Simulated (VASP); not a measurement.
Here is a VASP 6.6.1 calculation.

The input INCAR:

```
SYSTEM = InAs3
ALGO = Normal ; EDIFF = 1E-7
EDIFFG = -0.04 ; ENCUT = 500
GGA = PE ; GGA_COMPAT = .False.
IBRION = 2 ; ISIF = 3
ISMEAR = 0 ; LASPH = .True.
LCHARG = .False. ; LREAL = .False.
LWAVE = .False. ; NELM = 120
NELMIN = 4 ; NSW = 90
PREC = Accurate ; SIGMA = 0.1
```

File KPOINTS:

```
k-points
0
Gamma
  4 4 4
  0 0 0
```

File POSCAR:

```
InAs3
1.0
    0.0000000000      3.6711602542      3.6711602542
    3.6711602542      0.0000000000      3.6711602542
    3.6711602542      3.6711602542      0.0000000000
In As
1 3
Direct
    0.0000000000      0.0000000000      0.0000000000
    0.5000000000      0.5000000000      0.5000000000
    0.2500000000      0.2500000000      0.2500000000
    0.7500000000      0.7500000000      0.7500000000
```

Potentials or basis: VASP PAW PBE potentials, release 64 (In_d, As).

Command:

```console
$ cat potpaw_PBE.64/In_d/POTCAR potpaw_PBE.64/As/POTCAR > POTCAR
$ mpirun -np 1 vasp_std > vasp.out
```

(1) What does it give for the space group after relaxing (to 0.1 Å)?

(2) What does it give for the relaxed cell?

(3) What does it give for the relaxed volume?

## Answers

(1) Fm-3m (No. 225).

(2) a = 4.876 Å, b = 4.876 Å, c = 4.876 Å, α = 60.00°, β = 60.00°, γ = 60.00°.

(3) 20.49 Å³/atom.

Caveat: the k points lie up to 0.39 Å⁻¹ apart in the final cell; the volume moved by over 15 % at a fixed basis, so the end points are rough; the highest band isn't always empty, so the run may have too few bands.

The PBE cell relaxation behind this (4 atoms in its input) needed 25 s on one MPI rank of AMD EPYC 9R45 (Zen 5). The host was shared with other jobs.

Refining the calculation:

The output of the VASP run above holds a warning:

```
Your highest band is occupied at some k-points! Unless you are
performing a calculation for an insulator or semiconductor, without
unoccupied bands, you have included TOO FEW BANDS!! Please increase
the parameter NBANDS in file INCAR to ensure that the highest band
is unoccupied at all k-points. It is always recommended to include
a few unoccupied bands to accelerate the convergence of
molecular-dynamics runs (even for insulators or semiconductors),
since the presence of unoccupied bands improves wavefunction
prediction and helps to suppress 'band-crossings'.
```

With 18 bands the highest one wasn't always empty. A run without an empty band can't tell whether further states should be occupied, and if they should, its results are off.

So the calculation was run again with this line in the INCAR, and nothing else changed:

```
NBANDS = 26
```

The warning no longer appears.

|  | first run | second run |
| --- | --- | --- |
| relaxed volume per atom (Å³) | 20.49 | 20.49 |
| relaxed length of the first cell vector (Å) | 4.876 | 4.876 |

Here the values hardly move, which could only be known by checking.

Both runs used VASP 6.6.1, the later one in a build with local bug fixes. The second took 36 s on one core of an Intel Xeon 6975P-C, on a shared host.
